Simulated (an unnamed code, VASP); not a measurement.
# Cross-check of SnGe between VASP and the unnamed code, part 3 of 3

One calculation is typed for both programs; each brings its own data sets. How far apart do they land? The cell is taken from a series of runs on this material, whose earlier steps may have relaxed, scaled, displaced or heated it; both programs get it as it stands.

VASP 6.6.1 and the unnamed code.

So far: VASP: zone-centre phonons, PBEsol, pair 1; the unnamed code: zone-centre phonons, PBEsol, pair 1; Side by side; VASP: zone-centre phonons, PBEsol, pair 2; the unnamed code: zone-centre phonons, PBEsol, pair 2; Differences.

## 8. VASP: zone-centre phonons, PBEsol, pair 3

Level of this step: PBEsol; plane waves and PAW (Ge_d, Sn_d) (VASP).

Second derivatives magnify differences that forces hide, and they need a tight electronic threshold.

The input, INCAR:

```
SYSTEM = SnGe
PREC = Accurate
ENCUT = 500
EDIFF = 1E-08
NELM = 120
ISMEAR = 0
SIGMA = 0.01
LREAL = .FALSE.
ALGO = Normal
GGA = PS
NBANDS = 20
LORBIT = 11
LWAVE = .FALSE.
LCHARG = .FALSE.
ISIF = 2
LDIPOL = .TRUE.
IDIPOL = 3
DIPOL = 0.5 0.5 0.395
LVHAR = .TRUE.
IBRION = 8
LASPH = .TRUE.
GGA_COMPAT = .FALSE.
NELMDL = -8
KPAR = 2
```

The input, POSCAR:

```
SnGe
1.0
    4.4715251056      0.0000000000      0.0000000000
   -2.2357625528      3.7235137838      0.0000000000
    0.0000000000      0.0000000000     25.3000000000
Ge Sn
1 1
Direct
    0.3313316161      0.6626632322      0.4094105915
    0.6686683839      0.3373367678      0.3811032425
```

The input, KPOINTS:

```
Automatic mesh
0
Gamma
9 9 1
0 0 0
```

Potentials, in the order of the species: Ge_d and Sn_d (PBE family, release 64).

Started as:

```
mpirun -np 2 vasp_std
```

Numbers of over 12 decimals in the logs are rounded to 6 here.

The program printed:

```text
[... set-up lines as in an earlier step ...]
 entering main loop
       N       E                     dE             d eps       ncg     rms          rms(c)
DAV:   1     0.163937098180E+03    0.16394E+03   -0.13022E+04  1200   0.117E+03
DAV:   2     0.840206941723E+01   -0.15554E+03   -0.15236E+03  1156   0.259E+02
DAV:   3    -0.766559292196E+01   -0.16068E+02   -0.15970E+02  1424   0.106E+02
DAV:   4    -0.817558593689E+01   -0.50999E+00   -0.50940E+00  1188   0.233E+01
[...]
DAV:  26    -0.798594926306E+01   -0.79991E-07   -0.12946E-10   980   0.122E-04    0.767E-06
DAV:  27    -0.798594928841E+01   -0.25350E-07    0.52130E-10   996   0.829E-05    0.332E-06
DAV:  28    -0.798594929136E+01   -0.29495E-08    0.82490E-10   840   0.563E-05
   1 F= -.79859493E+01 E0= -.79859493E+01  d E =-.820517E-08
 Linear response reoptimize wavefunctions to high precision
DAV:   1    -0.798594929428E+01   -0.29213E-08    0.82595E-10   880   0.413E-05
DAV:   2    -0.798594929425E+01    0.29104E-10    0.85825E-10   820   0.231E-05
 Linear response DOF=           6
 Linear response progress:
[...]
RMM:  22    -0.219909866015E+00   -0.20936E-07   -0.24831E-09  2042   0.229E-05    0.371E-06
RMM:  23    -0.219909881789E+00   -0.15773E-07   -0.45697E-10  1856   0.215E-05    0.935E-07
RMM:  24    -0.219909887899E+00   -0.61108E-08   -0.29546E-10  1851   0.209E-05    0.524E-07
 first order change of Fermi-energy   0.21417E+00
 force on displaced ion       2 direction 2 :  -0.000  -8.329   0.157
 Linear response progress:
  Degree of freedom:   6/  6
       N       E                     dE             d eps       ncg     rms          rms(c)
RMM:   1    -0.224996734823E+00   -0.22500E+00    0.91439E-01  1147   0.110E+01
RMM:   2    -0.231325507440E+00   -0.63288E-02   -0.32939E-02  1897   0.164E+00    0.219E-01
RMM:   3    -0.224308410272E+00    0.70171E-02   -0.11213E-02  1793   0.816E-01    0.538E-02
RMM:   4    -0.224057938406E+00    0.25047E-03   -0.20823E-03  1869   0.453E-01    0.411E-02
[...]
RMM:  23    -0.224889647641E+00   -0.32208E-07   -0.28384E-11  1991   0.270E-05    0.119E-06
RMM:  24    -0.224889658582E+00   -0.10940E-07   -0.53811E-10  1881   0.219E-05    0.742E-07
RMM:  25    -0.224889665473E+00   -0.68916E-08    0.25101E-10  2010   0.205E-05    0.782E-07
 first order change of Fermi-energy  -0.11765E+01
 force on displaced ion       2 direction 3 :  -0.000   0.124  -5.743
 Linear response finished
```

From OUTCAR (step 8):

```text
  Total       -1.5251941     -0.6114991     -0.0267213      0.0000000      0.0008364      0.0000000
  in kB       -5.8010491     -2.3258262     -0.1016341      0.0000000      0.0031813      0.0000000
  external PRESSURE =      -2.7428365 kB  Pullay stress =       0.0000000 kB

 POSITION                                       TOTAL-FORCE (eV/Angst)
 -----------------------------------------------------------------------------------
      0.00000      2.46744     10.35809         0.000000      0.001698      0.001229
      2.23576      1.25608      9.64191        -0.000000     -0.001698     -0.001229
 -----------------------------------------------------------------------------------
    total drift:                               -0.000006     -0.000597     -0.000326

[... 1 part as in an earlier step ...]

[... 1 further part left out ...]
```

## 9. The unnamed code: zone-centre phonons, PBEsol, pair 3

The same cell, functional, mesh and smearing now go to the unnamed code, which takes its cutoff from its data sets.

The cell is taken from a series of runs on this material, whose earlier steps may have relaxed, scaled, displaced or heated it; both programs get it as it stands.

The input, input.yaml:

```yaml
crystal:
  lattice:
    - [4.4715251056, 0.0, 0.0]
    - [-2.2357625528, 3.7235137838, 0.0]
    - [0.0, 0.0, 25.3]
  atoms:
    - { symbol: Ge, position: [0.3313316161, 0.6626632322, 0.4094105915] }
    - { symbol: Sn, position: [0.6686683839, 0.3373367678, 0.3811032425] }
  periodic: [true, true, false]
kpoints:
  mp_grid: { grid: [9, 9, 1] }
hamiltonian:
  xc: pbesol
  pseudopotentials: { kind: paw, paw: { folder: soft_1 }, xc_functional: pbe }
scf:
  occupations: { method: gaussian, width: 0.01 }
output:
  eigenvalues: true
phonons:
  method: dfpt
```

Started as:

```
dft run input.yaml --threads 4 --pin off --max-ram 16384MiB --backend cpu --events-out ev --progress --plain --runs-dir out
```

The program printed:

```text
[...]
Crystal: 2 atoms, lattice volume = 421.240 Å³
Basis set: ecut = 420 eV, 8271 PW (Γ), exchange–correlation on 60×60×360 points (8 copies of the dense FFT grid, shifted against one another)
Bands: 18, of which v1, the nominal top of the filled ones, is band 14 counted from 1 (13 counted from 0)
Symmetry: 2 space group operations
k-points: 25 of 81 (time reversal used)
[...]
k-point 2: bands = [... 10 lower, -14.2091, -8.7281, -6.2182, -5.7434, -3.1269, -2.1567, -0.4282, 0.3025]
  k-point 24: bands = [... 10 lower, -13.4347, -10.4181, -6.9277, -5.6022, -3.1814, -0.7439, -0.2347, 0.4731]
  ° read free of the cell's end (the report's vacuum.weakly_bound_levels)
[...]
ASR residual: 5.874e-5 → 0.000e0 eV/Å²; symmetrization residual: 1.384e-5 eV/Å²
  ASR residual per site (eV/Å²): 1.96e-5 5.87e-5
  Γ frequencies (cm⁻¹): 0.00 0.00 0.00 139.28 217.89 224.16
[...]
[key lines of the parts left out:]
SCF converged after 12 iterations
Free energy (F): -10202.146385 eV
Fermi energy:    -4.478349 eV
```

Elapsed: 41 s, on 4 threads of Arm Neoverse V1, shared host; peak memory 1.2 GiB.

## 10. Side by side

The two programs side by side:

```csv
quantity,unnamed code,VASP,difference
frequency 1 of the sorted lists (cm⁻¹),0.0,-54.9,+54.9
```

That frequency is where the two lists differ most. Here are all the zone-centre modes by rising frequency (cm⁻¹; imaginary ones negative). Three are rigid translations and should lie at zero:

```csv
program,modes
unnamed code,"0.0, 0.0, 0.0, 139.3, 217.9, 224.2"
VASP,"-54.9, -0.2, -0.1, 136.2, 217.7, 224.2"
```

Not compared: the zone-centre modes one by one (VASP has an acoustic mode far from zero). Where the cell holds vacuum, a pressure given here is an average over it and none of the material.

## 11. Results

| Property | Result |
| --- | --- |
| difference in frequency 1 of the sorted lists (zone-centre phonons, PBEsol, pair 1) | 55 cm⁻¹ |
| difference in frequency 1 of the sorted lists (zone-centre phonons, PBEsol, pair 2) | 54 cm⁻¹ |
| difference in frequency 1 of the sorted lists (zone-centre phonons, PBEsol, pair 3) | 55 cm⁻¹ |

What this shows: The difference in frequency 1 of the sorted lists is 55 cm⁻¹ (zone-centre phonons, PBEsol, pair 1). What causes the difference of the zone-centre phonons, PBEsol, pair 1 pair stays open here. What causes the difference of the zone-centre phonons, PBEsol, pair 2 pair stays open here. What causes the difference of the zone-centre phonons, PBEsol, pair 3 pair stays open here. 1 further pair of this series is not shown here. How closely two codes agree says nothing of how well the functional describes the real material.

## Correction: the dipole correction in a response run

Steps 2 and 5, named below, aren't in this part.

The input of VASP's phonon run in step 2 combines linear response (IBRION = 8) with the dipole correction (LDIPOL). VASP doesn't warn of that, but in this version the combination can spoil the modes that move atoms along the normal. The modes show it: a free slab can be moved in any direction at no cost, so three of them must be zero, yet only two lie within 10 cm⁻¹ of zero.

The rerun leaves the dipole correction out. Changes to INCAR:

```diff
-LDIPOL = .TRUE.
-IDIPOL = 3
-DIPOL = 0.5 0.5 0.395
-LVHAR = .TRUE.
-KPAR = 2
+KPAR = 8
```

KPAR shares the k points among the ranks. The runs side by side:

| run | LDIPOL |
| --- | --- |
| first run | on |
| rerun | off |
| finite displacements | on |

The modes in cm⁻¹, with imaginary ones negative and each column sorted, so that a row need not be the same vibration throughout:

| no. | first run | rerun | finite displacements |
| --- | --- | --- | --- |
| 1 | -55.4 | -0.5 | -0.2 |
| 2 | -0.3 | -0.1 | -0.2 |
| 3 | -0.1 | 0.0 | -0.2 |
| 4 | 136.8 | 139.3 | 139.6 |
| 5 | 223.1 | 223.1 | 223.2 |
| 6 | 226.2 | 226.2 | 226.1 |

Finite displacements (IBRION = 6) are an independent check, and do work with the dipole correction. Row by row, the rerun and that check differ by at most 0.4 cm⁻¹. Differences are taken before rounding. The first run was on 2 MPI ranks of Intel Xeon 6975P-C (Granite Rapids), shared host. The new runs used another build of VASP 6.6.1, on 8 MPI ranks of AMD EPYC (Zen 3) in a virtual machine, shared host.

The same test was made on these other runs of the study (modes are numbered from the lowest):

| run | quantity | first | rerun |
| --- | --- | --- | --- |
| PBEsol phonon run, first cell vector 4.386 Å (step 5) | mode 1 (cm⁻¹) | -54.5 | -0.4 |
|  | mode 4 (cm⁻¹) | 136.4 | 139.0 |
| PBEsol phonon run, first cell vector 4.472 Å (step 8) | mode 1 (cm⁻¹) | -54.9 | -0.3 |
|  | mode 4 (cm⁻¹) | 136.2 | 138.7 |

Row by row, the first run and the rerun differ most at no. 1 (-55.4 against -0.5 cm⁻¹).

The new values don't simply replace the first ones:

- PBEsol phonon run, first cell vector 4.472 Å (step 8). Row by row, its rerun and a check by finite displacements differ most at no. 4 (138.7 against 127.7 cm⁻¹). Those frequencies stay in doubt.

[Lines on the potential files, build, host, timing and source positions are cut from VASP's logs without a mark.]

[Logs are printed without paths, hosts, clocks, repeated set-up lines and the standing remarks that a program may print on its own settings, such as how far it seeks lower states.]

[Hosts, paths, dates, database ids (printed as entryN), source tags and the programs' standing remarks are cut or masked in the printed files.]

[VASP runs that did not converge can be left out without a line of their own.]
